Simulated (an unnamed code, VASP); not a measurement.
# SnSe2: VASP beside the unnamed code, part 2 of 2

Aim: how closely do two programs agree when they are given the same cell, functional and k mesh? The cell is taken from a series of runs on this material, whose earlier steps may have relaxed, scaled, displaced or heated it; both programs get it as it stands.

VASP 6.6.1 and the unnamed code.

So far: Starting point; VASP: zone-centre phonons, PBE, pair 1.

### Step 3. The unnamed code: zone-centre phonons, PBE, pair 1

Level of this step: the unnamed code beside VASP: Kohn-Sham DFT, plane waves, PBE (unnamed code).

The unnamed code runs on its PAW soft_1 files.

The same cell, functional and mesh now go to the unnamed code, which takes its cutoff from its data sets.

The input, input.yaml:

```yaml
crystal:
  lattice:
    - [3.8683279779, 0.0, 0.0]
    - [-1.9341639889, 3.3165695961, 0.0]
    - [0.0, 0.0, 29.9272]
  atoms:
    - { symbol: Sn, position: [0.0, 0.0, 0.3341441899] }
    - { symbol: Se, position: [0.3335750736, 0.6671501471, 0.3876458063] }
    - { symbol: Se, position: [0.6664249264, 0.3328498529, 0.2806425735] }
  periodic: [true, true, false]
kpoints:
  mp_grid: { grid: [9, 9, 1] }
hamiltonian:
  xc: pbe
  pseudopotentials: { kind: paw, paw: { folder: soft_1 } }
scf:
  occupations: { method: fixed }
output:
  eigenvalues: true
phonons:
  method: dfpt
```

On the command line:

```bash
> dft run input.yaml --threads 4 --pin off --max-ram 16384MiB --backend cpu --events-out ev --progress --plain --runs-dir out
```

Numbers of over 12 decimals in the logs are rounded to 6 here.

What it wrote:

```text
Warning: crystal.symmetry: narrowed to the stabiliser of the run's FFT grids — unitary ops 4 → 2. A phonons.method: dfpt run fills in the rows of the dynamical matrix that it does not solve by its symmetry operations, which is exact only for operations that map its FFT grids onto themselves: filled in by any other, the frequencies could depend on the order in which like atoms are typed, or, by more than the grids' own error, on where the crystal sits among the grids' points. Excluded: 2 operations. The run can therefore solve more perturbations, solve them on more k-points, or both, and cost more. [rest of the remark cut]
Engine: dft, aarch64-unknown-linux-gnu
Pseudopotentials: kind: paw
Pseudopotential: Sn, paw, valence charge 14, recommended cutoff 420 eV (normal), soft_1/Sn.paw
Pseudopotential: Se, paw, valence charge 16, recommended cutoff 420 eV (normal), soft_1/Se.paw
Functional definition: PBE
  parameter kappa = 0.804
  parameter beta = 0.066725
  exchange = pbe_x(kappa = kappa, mu = beta*pi^2/3)
  correlation = pbe_c(beta = beta)
Crystal: 3 atoms, lattice volume = 383.953 Å³
Basis set: ecut = 420 eV, 7537 PW (Γ), exchange–correlation on 54×54×432 points (8 copies of the dense FFT grid, shifted against one another)
Bands: 28, of which v1, the nominal top of the filled ones, is band 23 counted from 1 (22 counted from 0)
Symmetry: 4 space group operations
k-points: 25 of 81 (irreducible under 2 space group operations, time reversal used)
Non-local potential: Sn, projectors of the file, l = 0: 2, l = 1: 2, l = 2: 2, l = 3: 1
Non-local potential: Se, projectors of the file, l = 0: 2, l = 1: 2, l = 2: 3, l = 3: 1
PAW form: soft (Blöchl's): semilocal exchange-correlation on the pseudo side does not see the compensation charge
PAW one-centre angular grid: Sn, 590 points (default); XC on 64 Gauss nodes
PAW one-centre angular grid: Se, 590 points (default); XC on 64 Gauss nodes
Initial density: superposition of atomic densities (neutral atoms: chi_scale 0, normalization atom)
Initial wavefunctions: pseudopotential atomic-orbital guess
Functional: x = pbe(κ = 0.804, μ = 0.219515), c = pbe(β = 0.066725)
iter 1 solved again at ethr=2.27e-3 eV; its pass at ethr=3.10e-3 eV (dr2=1.04e0 eV) is discarded
SCF iter   1: F=—  HF=-16963.761495 eV  |F-HF|=—  |Δ(HF+E_count)|=         —  Δρ=1.34e-2  dr2=1.05e0  ethr=2.27e-3  ⟨swp⟩=1.4  Hψ=3837  notcnv=0  defer=65
preconditioner: auto → Resta (q_TF=auto, 1.916 Å⁻¹)  ε∞=1.4  [insulator: Δε(μ)=1.080 eV  Ē_g=15.709 eV  n_scr=36 (ndim 8)  ℏωp=9.7 eV  f_vac=0.766  ε∞_Penn≈1.4  vacuum switching on, ρ_ref=1.8e-2 e/Å³]
SCF iter   2: F=—  HF=-16963.503408 eV  |F-HF|=—  |Δ(HF+E_count)|=   2.58e-1  Δρ=5.89e-3  dr2=1.62e-1  ethr=2.27e-3  ⟨swp⟩=4.3  Hψ=1242  notcnv=0  defer=73
SCF iter   3: F=—  HF=-16963.483061 eV  |F-HF|=—  |Δ(HF+E_count)|=   2.03e-2  Δρ=3.12e-3  dr2=3.88e-2  ethr=3.52e-4  ⟨swp⟩=3.6  Hψ=1320  notcnv=0  defer=73
SCF iter   4: F=—  HF=-16963.479809 eV  |F-HF|=—  |Δ(HF+E_count)|=   3.25e-3  Δρ=8.91e-4  dr2=2.43e-3  ethr=8.43e-5  ⟨swp⟩=3.5  Hψ=1045  notcnv=0  defer=75
SCF iter   5: F=—  HF=-16963.480105 eV  |F-HF|=—  |Δ(HF+E_count)|=   2.95e-4  Δρ=1.54e-4  dr2=6.16e-5  ethr=5.29e-6  ⟨swp⟩=3.2  Hψ=1159  notcnv=0  defer=75
SCF iter   6: F=—  HF=-16963.480134 eV  |F-HF|=—  |Δ(HF+E_count)|=   2.89e-5  Δρ=4.12e-5  dr2=5.53e-6  ethr=1.34e-7  ⟨swp⟩=3.4  Hψ=1499  notcnv=0  defer=75
SCF iter   7: F=—  HF=-16963.480137 eV  |F-HF|=—  |Δ(HF+E_count)|=   3.84e-6  Δρ=1.23e-5  dr2=3.51e-7  ethr=1.20e-8  ⟨swp⟩=3.0  Hψ=1146  notcnv=0  defer=75
SCF iter   8: F=—  HF=-16963.480177 eV  |F-HF|=—  |Δ(HF+E_count)|=   3.99e-5  Δρ=1.61e-6  dr2=1.05e-8  ethr=7.64e-10  ⟨swp⟩=3.5  Hψ=1487  notcnv=0  defer=74
SCF iter   9: F=—  HF=-16963.480177 eV  |F-HF|=—  |Δ(HF+E_count)|=   3.15e-9  Δρ=3.36e-7  dr2=6.52e-10  ethr=2.28e-11  ⟨swp⟩=3.0  Hψ=1398  notcnv=0  defer=74
SCF iter  10: F=-16963.480177 eV  HF=-16963.480177 eV  |F-HF|=3.64e-12  |Δ(HF+E_count)|=  4.26e-10  Δρ=6.94e-8  dr2=2.00e-11  ethr=1.00e-12  ⟨swp⟩=28.5  Hψ=7146  notcnv=0
SCF 1 converged in 10 iterations: F = -16963.480177 eV  dr2 = 2.00e-11
  greatest PAW one-centre occupation: 1.000 electrons in one spin orbital (limit 2), on the Se atom at site 2 (counted from 0), in its partial waves of l = 2
DFPT response loops at Γ: preconditioner auto → none (the input reference at scf.mixing.eps_inf says where Resta's filter doesn't serve); β = 0.50; Broyden in place of MSR1
SCF converged after 10 iterations
Free energy (F): -16963.480177 eV
Harris-Foulkes:  -16963.480177 eV  (|F-HF|=3.64e-12)
Internal energy: -16963.480177 eV  (E = F + TS)
E sigma→0 (E₀):  -16963.480177 eV
Fermi energy:    -5.990042 eV
--- Per-component energies (eV) ---
  E_band       = -1499.206209
  E_kinetic    = 388.596564
  E_local      = -93710.862149  (includes V_loc(G=0)·N_el)
  E_nonlocal   = -563.641175
  E_hartree    = 46674.648322
  E_xc         = -294.767703
  E_vxc        = -259.388108  (∫ρ·V_xc dr)
  E_paw        = -8631.801938  (= ΣΔE_a)
  E_vpaw       = -703.207677  (= ΣTr[D̂ρ^β])
  E_aug_tail   = -0.000464  (compensation charges beyond the density's cutoff)
  E_ewald      = 39174.348364
  E_smearing   = -0.000000  (= −TS)
  E_closure    = 0.000000  (closes the sum)
  Σ components = -16963.480177   (vs F -16963.480177, Δ=0.00e0)
--- Band table (eV; the first three rows and the last of 25) ---
  k-point 0: bands = [... 19 lower, -6.4830, -6.4350, -6.1034, -6.0559, -4.4662, -2.9214, -1.4519 (-1.4519°), -1.3622, ... 1 higher]
  k-point 1: bands = [... 19 lower, -7.0636, -6.8516, -6.6567, -6.0266, -3.9272, -2.3477, -1.4795 (-1.4795°), -1.1795, ... 1 higher]
  k-point 2: bands = [... 19 lower, -7.6493, -7.4352, -6.8773, -6.0992, -4.0446, -2.0525, -0.6669 (-0.6669°), -0.6220, ... 1 higher]
  k-point 24: bands = [... 19 lower, -9.0884, -8.0834, -7.1996, -6.4510, -4.0120, -1.2848, -0.5359, -0.0285, ... 1 higher]
  ° read free of the cell's end (the report's vacuum.weakly_bound_levels)
--- Phonons (Γ-DFPT): 9 representative perturbations + reference, on 25 of 81 k-points (Σ response iterations 30) ---
  ASR residual: 6.803e-5 → 0.000e0 eV/Å²; symmetrization residual: 2.986e-5 eV/Å²
  The last average, over the group as it would stand without the narrowing to the FFT grids, took up to 5.788e-6 eV/Å² of the zone centre's force constants
  ASR residual per site (eV/Å²): 6.80e-5 2.61e-5 4.20e-5
  Γ frequencies (cm⁻¹): 0.00 0.00 0.00 104.40 105.21 137.49 141.13 178.34 250.36
  non-analytic LO–TO correction: not included (Born effective charges unavailable; polar crystals: no LO–TO splitting at Γ)
```

The job ended after 56 s (4 threads of Arm Neoverse V2, shared host; peak memory 1.4 GiB).

Reading the cycles: dr2 is the Hartree energy of the density residual (eV), the measure of convergence; HF is the Harris–Foulkes estimate of the energy, which meets the free energy F at convergence.

### Step 4. Comparison

Known differences besides the potentials themselves: fixed occupations in the unnamed code, narrow Gaussian smearing in VASP; the unnamed code cuts the interaction across the vacuum, VASP repeats the sheet with a dipole correction (LDIPOL); the data sets hold 46 valence electrons in the unnamed code (on its PAW soft_1 files) and 26 in VASP; the cutoff is 420 eV in the unnamed code and 500 eV in VASP. Total energies have different zeros and are not compared.

The two programs side by side:

| quantity | unnamed code | VASP | difference |
| --- | --- | --- | --- |
| frequency 1 of the sorted lists (cm⁻¹) | 0.0 | -43.0 | +43.0 |

That frequency is where the two lists differ most. Here are all the zone-centre modes by rising frequency (cm⁻¹; imaginary ones negative). Three are rigid translations and should lie at zero:

| program | modes |
| --- | --- |
| unnamed code | 0.0, 0.0, 0.0, 104.4, 105.2, 137.5, 141.1, 178.3, 250.4 |
| VASP | -43.0, -0.4, -0.3, 104.6, 105.5, 138.3, 141.7, 178.8, 245.7 |

Not compared: the zone-centre modes one by one (VASP has an acoustic mode far from zero). Where the cell holds vacuum, a pressure given here is an average over it and none of the material.

### Step 5. The unnamed code: zone-centre phonons, PBE, pair 2

Second derivatives magnify differences that forces hide, and they need a tight electronic threshold.

The cell is taken from a series of runs on this material, whose earlier steps may have relaxed, scaled, displaced or heated it; both programs get it as it stands.

input.yaml, the sections that differ from step 3:

```yaml
crystal:
  lattice:
    - [3.8683279779, 0.0, 0.0]
    - [-1.9341639889, 3.350070299, 0.0]
    - [0.0, 0.0, 29.9272]
  atoms:
    - { symbol: Sn, position: [0.0, 0.0, 0.3341441899] }
    - { symbol: Se, position: [0.3333333333, 0.6666666667, 0.3874388297] }
    - { symbol: Se, position: [0.6666666667, 0.3333333333, 0.2808495501] }
  periodic: [true, true, false]
# kpoints, hamiltonian, scf, output, phonons: as in step 3
```

What it wrote:

```text
[...]
Crystal: 3 atoms, lattice volume = 387.832 Å³
Basis set: ecut = 420 eV, 7673 PW (Γ), exchange–correlation on 54×54×432 points (8 copies of the dense FFT grid, shifted against one another)
Bands: 28, of which v1, the nominal top of the filled ones, is band 23 counted from 1 (22 counted from 0)
Symmetry: 12 space group operations
[...]
k-point 24: bands = [... 19 lower, -9.0938, -8.0647, -7.1881, -6.4569, -4.0833, -1.3078, -0.5691, -0.1410, ... 1 higher]
  ° read free of the cell's end (the report's vacuum.weakly_bound_levels)
[...]
ASR residual: 4.249e-5 → 0.000e0 eV/Å²; symmetrization residual: 3.108e-5 eV/Å²
[...]
ASR residual per site (eV/Å²): 4.25e-5 9.88e-6 6.22e-6
  Γ frequencies (cm⁻¹): 0.00 0.00 0.00 104.40 104.40 137.75 137.75 176.67 247.97
[...]
[key lines of the parts left out:]
SCF converged after 10 iterations
Free energy (F): -16963.482617 eV
Fermi energy:    -6.049289 eV
```

Run time: 50 s. Hardware: 4 threads of Arm Neoverse V2, shared host; peak memory 1.4 GiB.

### Step 6. VASP: zone-centre phonons, PBE, pair 2

The same cell, functional and mesh now go to VASP, with its own data sets.

The input, INCAR:

```
SYSTEM = SnSe2
PREC = Accurate
ENCUT = 500
EDIFF = 1E-08
NELM = 120
ISMEAR = 0
SIGMA = 0.01
LREAL = .FALSE.
ALGO = Normal
GGA = PE
NBANDS = 19
LORBIT = 11
LWAVE = .FALSE.
LCHARG = .FALSE.
ISIF = 2
LDIPOL = .TRUE.
IDIPOL = 3
DIPOL = 0.5 0.5 0.334
LVHAR = .TRUE.
IBRION = 8
LASPH = .TRUE.
GGA_COMPAT = .FALSE.
EFERMI = MIDGAP
NELMDL = -8
KPAR = 2
```

The input, POSCAR:

```
SnSe2
1.0
    3.8683279779      0.0000000000      0.0000000000
   -1.9341639889      3.3500702990      0.0000000000
    0.0000000000      0.0000000000     29.9272000000
Sn Se
1 2
Direct
    0.0000000000      0.0000000000      0.3341441899
    0.3333333333      0.6666666667      0.3874388297
    0.6666666667      0.3333333333      0.2808495501
```

The input, KPOINTS:

```
Automatic mesh
0
Gamma
9 9 1
0 0 0
```

The projector-augmented-wave data sets are Sn_d and Se (PBE family, release 64).

On the command line:

```bash
> mpirun -np 2 vasp_std
```

What it wrote:

```text
[... set-up lines as in an earlier step ...]
 entering main loop
       N       E                     dE             d eps       ncg     rms          rms(c)
DAV:   1     0.174295827941E+03    0.17430E+03   -0.10090E+04   552   0.978E+02
DAV:   2     0.932434003834E+01   -0.16497E+03   -0.15959E+03   602   0.213E+02
DAV:   3    -0.115511904265E+02   -0.20876E+02   -0.20812E+02   607   0.882E+01
DAV:   4    -0.121309199362E+02   -0.57973E+00   -0.57881E+00   618   0.177E+01
[...]
DAV:  25    -0.118632546823E+02   -0.21569E-06   -0.51908E-10   480   0.130E-04    0.813E-05
DAV:  26    -0.118632547386E+02   -0.56382E-07    0.15136E-09   505   0.714E-05    0.150E-05
DAV:  27    -0.118632547476E+02   -0.89717E-08    0.17882E-09   449   0.586E-05
   1 F= -.11863255E+02 E0= -.11863255E+02  d E =0.000000E+00
 Linear response reoptimize wavefunctions to high precision
DAV:   1    -0.118632547522E+02   -0.45980E-08    0.18126E-09   462   0.313E-05
DAV:   2    -0.118632547523E+02   -0.11460E-09    0.18123E-09   399   0.112E-05
[...]
RMM:  10    -0.793014518782E-01    0.76297E-07    0.12060E-09  3473   0.600E-05    0.713E-06
RMM:  11    -0.793014890643E-01   -0.37186E-07   -0.35663E-09  3250   0.230E-05    0.279E-06
RMM:  12    -0.793014960019E-01   -0.69376E-08   -0.27325E-09  3495   0.961E-06    0.111E-06
 first order change of Fermi-energy  -0.25724E-04
 force on displaced ion       2 direction 1 :  -2.773  -0.000  -0.000
 Linear response progress:
  Degree of freedom:   4/  4
       N       E                     dE             d eps       ncg     rms          rms(c)
RMM:   1    -0.130941616197E+00   -0.13094E+00   -0.22124E-02  1079   0.169E+00
RMM:   2    -0.107926580785E+00    0.23015E-01   -0.98770E-03   902   0.512E-01    0.149E-01
RMM:   3    -0.106112160552E+00    0.18144E-02   -0.29603E-03   830   0.222E-01    0.863E-02
RMM:   4    -0.105835849802E+00    0.27631E-03   -0.25223E-04   868   0.820E-02    0.360E-02
[...]
RMM:  23    -0.106218226688E+00   -0.44663E-07   -0.42380E-10   791   0.443E-06    0.214E-07
RMM:  24    -0.106218242290E+00   -0.15602E-07    0.92844E-09   651   0.332E-06    0.128E-07
RMM:  25    -0.106218245482E+00   -0.31926E-08   -0.30524E-09   645   0.310E-06    0.697E-08
 first order change of Fermi-energy   0.40978E+00
 force on displaced ion       2 direction 3 :   0.000  -0.000  -9.632
 Linear response finished
```

Hardware: 2 MPI ranks of Intel Xeon 6975P-C (Granite Rapids), shared host.

OUTCAR, selected parts (step 6):

```text
  Total        0.0272647      0.0272647      0.0322098      0.0000000      0.0000000      0.0000000
  in kB        0.1126336      0.1126336      0.1330624      0.0000000      0.0000000      0.0000000
  external PRESSURE =       0.1194432 kB  Pullay stress =       0.0000000 kB

 POSITION                                       TOTAL-FORCE (eV/Angst)
 -----------------------------------------------------------------------------------
      0.00000      0.00000     10.00000         0.000000      0.000000     -0.000000
     -0.00000      2.23338     11.59496         0.000000     -0.000000      0.013839
      1.93416      1.11669      8.40504        -0.000000      0.000000     -0.013839
 -----------------------------------------------------------------------------------
    total drift:                               -0.000000     -0.000000      0.000095

[... 2 further parts left out ...]
```

### Step 7. Comparison

What differs besides the data sets and the points named for the pairs above, as far as they apply: the data sets hold 46 valence electrons in the unnamed code (on its PAW soft_1 files) and 26 in VASP. Total energies have different zeros and are not compared.

Compared:

| quantity | unnamed code | VASP | difference |
| --- | --- | --- | --- |
| frequency 1 of the sorted lists (cm⁻¹) | 0.0 | -43.1 | +43.1 |

That frequency is where the two lists differ most. Here are all the zone-centre modes by rising frequency (cm⁻¹; imaginary ones negative). Three are rigid translations and should lie at zero:

| program | modes |
| --- | --- |
| unnamed code | 0.0, 0.0, 0.0, 104.4, 104.4, 137.8, 137.8, 176.7, 248.0 |
| VASP | -43.1, -0.5, -0.5, 104.5, 104.5, 138.6, 138.6, 177.1, 243.2 |

Not compared: the zone-centre modes one by one (VASP has an acoustic mode far from zero). Where the cell holds vacuum, a pressure given here is an average over it and none of the material.

### Step 8. Summary of results

```yaml
difference_in_frequency_1_of_the_sorted_lists_zone_centre_phonons_pbe_pair_1: 43 cm⁻¹
difference_in_frequency_1_of_the_sorted_lists_zone_centre_phonons_pbe_pair_2: 43 cm⁻¹
```

What this shows: The difference in frequency 1 of the sorted lists is 43 cm⁻¹ (zone-centre phonons, PBE, pair 1). The data sets hold unlike numbers of valence electrons (46 in the unnamed code and 26 in VASP), so part of the differences may come from the potentials. What causes the difference of the zone-centre phonons, PBE, pair 1 pair stays open here. What causes the difference of the zone-centre phonons, PBE, pair 2 pair stays open here. 1 further pair of this series is not shown here. How closely two codes agree says nothing of how well the functional describes the real material.

### Going back: the dipole correction in a response run

The input of VASP's phonon run in step 6 combines linear response (IBRION = 8) with the dipole correction (LDIPOL). VASP doesn't warn of that, but in this version the combination can spoil the modes that move atoms along the normal. The modes show it: a free slab can be moved in any direction at no cost, so three of them must be zero, yet only two lie within 10 cm⁻¹ of zero.

The rerun leaves the dipole correction out. Changes to INCAR:

```diff
-LDIPOL = .TRUE.
-IDIPOL = 3
-DIPOL = 0.5 0.5 0.334
-LVHAR = .TRUE.
-KPAR = 2
+KPAR = 4
```

KPAR shares the k points among the ranks. Before and after:

| run | LDIPOL |
| --- | --- |
| first run | on |
| rerun | off |
| finite displacements | on |

The modes in cm⁻¹, with imaginary ones negative and each column sorted, so that a row need not be the same vibration throughout:

| no. | first run | rerun | finite displacements | unnamed code, unchanged |
| --- | --- | --- | --- | --- |
| 1 | -43.1 | -0.5 | -0.3 | 0.0 |
| 2 | -0.5 | -0.5 | -0.3 | 0.0 |
| 3 | -0.5 | -0.2 | -0.1 | 0.0 |
| 4 | 104.5 | 104.5 | 104.5 | 104.4 |
| 5 | 104.5 | 104.5 | 104.5 | 104.4 |
| 6 | 138.6 | 138.6 | 138.4 | 137.8 |
| 7 | 138.6 | 138.6 | 138.4 | 137.8 |
| 8 | 177.1 | 177.0 | 177.0 | 176.7 |
| 9 | 243.2 | 248.4 | 248.9 | 248.0 |

Finite displacements (IBRION = 6) are an independent check, and do work with the dipole correction. Row by row, the rerun and that check differ by at most 0.5 cm⁻¹. The first run was on 2 MPI ranks of Intel Xeon 6975P-C (Granite Rapids), shared host. The new runs used another build of VASP 6.6.1, on 4 MPI ranks of AMD EPYC (Zen 4) in a virtual machine, shared host.

Other runs of this study shared this setting, and were rerun too (modes are numbered from the lowest):

| run | quantity | first | rerun |
| --- | --- | --- | --- |
| PBE phonon run | mode 1 (cm⁻¹) | -43.0 | -0.4 |
|  | mode 9 (cm⁻¹) | 245.7 | 251.0 |

Row by row, the first run and the rerun differ most at no. 1 (-43.1 against -0.5 cm⁻¹) and no. 9 (243.2 against 248.4 cm⁻¹). Row by row, the rerun and the unnamed code differ by at most 0.9 cm⁻¹. These values supersede the first ones. Other numbers and conclusions above still rest on the first settings, and may be off too.

[Lines on the potential files, build, host, timing and source positions are cut from VASP's logs without a mark.]

[Logs are printed without paths, hosts, clocks, repeated set-up lines and the standing remarks that a program may print on its own settings, such as how far it seeks lower states.]

[Hosts, paths, dates, database ids (printed as entryN), source tags and the programs' standing remarks are cut or masked in the printed files.]

[VASP runs that did not converge can be left out without a line of their own.]
